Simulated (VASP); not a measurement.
## MgS: relaxation of cell and atoms with LDA

Crystal: MgS.

```xyz
4
Lattice="4.0097 0.0000 0.0000 0.0000 5.6705 0.0000 0.0000 0.0000 4.0030" Properties=species:S:1:pos:R:3 pbc="T T T"
Mg    0.0000    0.0000    0.0000
Mg    2.0048    2.8353    2.0015
S     0.0000    1.4176    2.0015
S     2.0048    4.2529    0.0000
```

The cell comes from a database or a generator and needn't be the stable form of this composition.

- Program: VASP 6.6.1
- Task: relaxation of cell and atoms
- Functional: LDA
- Potentials or basis: VASP PAW LDA potentials, recommended
- Cutoff: 220 eV
- k mesh: 3 × 3 × 3
- Occupations: gaussian, width 0.02 eV
- Spin: no spin polarisation
- Potential folders: Mg Mg, S S

```
Relaxed volume             : 21.92 Å³/atom
Relaxed cell               : a = 4.010 Å, b = 5.671 Å, c = 3.856 Å, α = 90.00°, β = 90.00°, γ = 90.00°
Space group after relaxing : Imm2 (No. 44)
Energy gained by relaxing  : 10.5 meV/atom
Ionic steps                : 7
Pressure after relaxing    : -2.0 GPa
Band gap on the k mesh     : 3.17 eV
```

Forces in eV/Å, atoms in the order of the input:
```
Mg   0.000 -0.003  0.000
Mg   0.000 -0.003  0.000
S    0.000  0.003  0.000
S    0.000  0.003  0.000
```

Stress tensor (GPa, compression positive):
```
-2.92  0.00  0.00
 0.00 -2.94  0.00
 0.00  0.00 -0.01
```

Step by step:
```csv
step,energy change (eV),largest force (eV/Å),pressure (GPa),volume (Å³)
1,0.0000,0.0091,-4.24,91.02
2,-0.0334,0.1740,-2.55,88.59
3,-0.0338,0.1944,-2.36,88.33
4,-0.0395,0.1016,-2.19,88.05
5,-0.0418,0.0060,-2.00,87.73
6,-0.0418,0.0017,-2.00,87.74
7,-0.0418,0.0029,-1.95,87.67
```

Final structure:
```
Mg S
1.0
     4.00968    0.00000    0.00000
     0.00000    5.67055    0.00000
     0.00000    0.00000    3.85588
Mg S
2 2
Direct
  0.00000 0.99635 0.00000
  0.50000 0.49635 0.50000
  0.00000 0.25365 0.50000
  0.50000 0.75365 0.00000
```

Levels at points of the mesh, in eV from the valence-band top:
```
           k point  band 6  band 7  band 8  band 9  band 10  band 11
(0.00, 0.00, 0.00)   -0.24   -0.18    0.00    3.17     3.47     5.47
```

It took 5.9 s on 1 thread of Intel(R) Xeon(R) 6975P-C (Granite Rapids), with other jobs on the host, peak memory 0.12 GiB.

Caveat: the k mesh is coarse (spacing up to 0.52 Å⁻¹), so the values aren't converged. LDA usually gives volumes a few per cent too small.

Refining the calculation:

A setting needs another look in the VASP run above. ENCUT = 220 eV lies below the default cutoff (ENMAX) of the S potential. An incomplete basis shows most in the stress, where it acts as a false pressure (Pulay stress), and so also in a relaxed cell. The usual choice for stresses is about 1.3 times the largest ENMAX.

So the calculation was run again with this line in the INCAR, all else as before:

```
ENCUT = 340
```

|  | first run | second run |
| --- | --- | --- |
| relaxed volume per atom (Å³) | 21.92 | 22.26 |
| relaxed length of the third cell vector (Å) | 3.856 | 3.915 |
| gap on the k mesh (eV) | 3.17 | 3.18 |

With the change the relaxed volume per atom grows by 0.34 Å³ (1.6 %). As far as this setting goes, the second run's values are the better ones. The other settings and the input cell are as before, and weren't tested. Both runs hold part of the cell fixed (LATTICE_CONSTRAINTS).

Both runs used VASP 6.6.1, the later one in a build with local bug fixes that don't change this comparison. The second took 6.7 s on one core of an Intel Xeon 6975P-C, on a shared host.

The run was launched with:

```sh
cat potpaw_LDA.64/Mg/POTCAR potpaw_LDA.64/S/POTCAR > POTCAR
mpirun -np 1 vasp_std > vasp.out
```
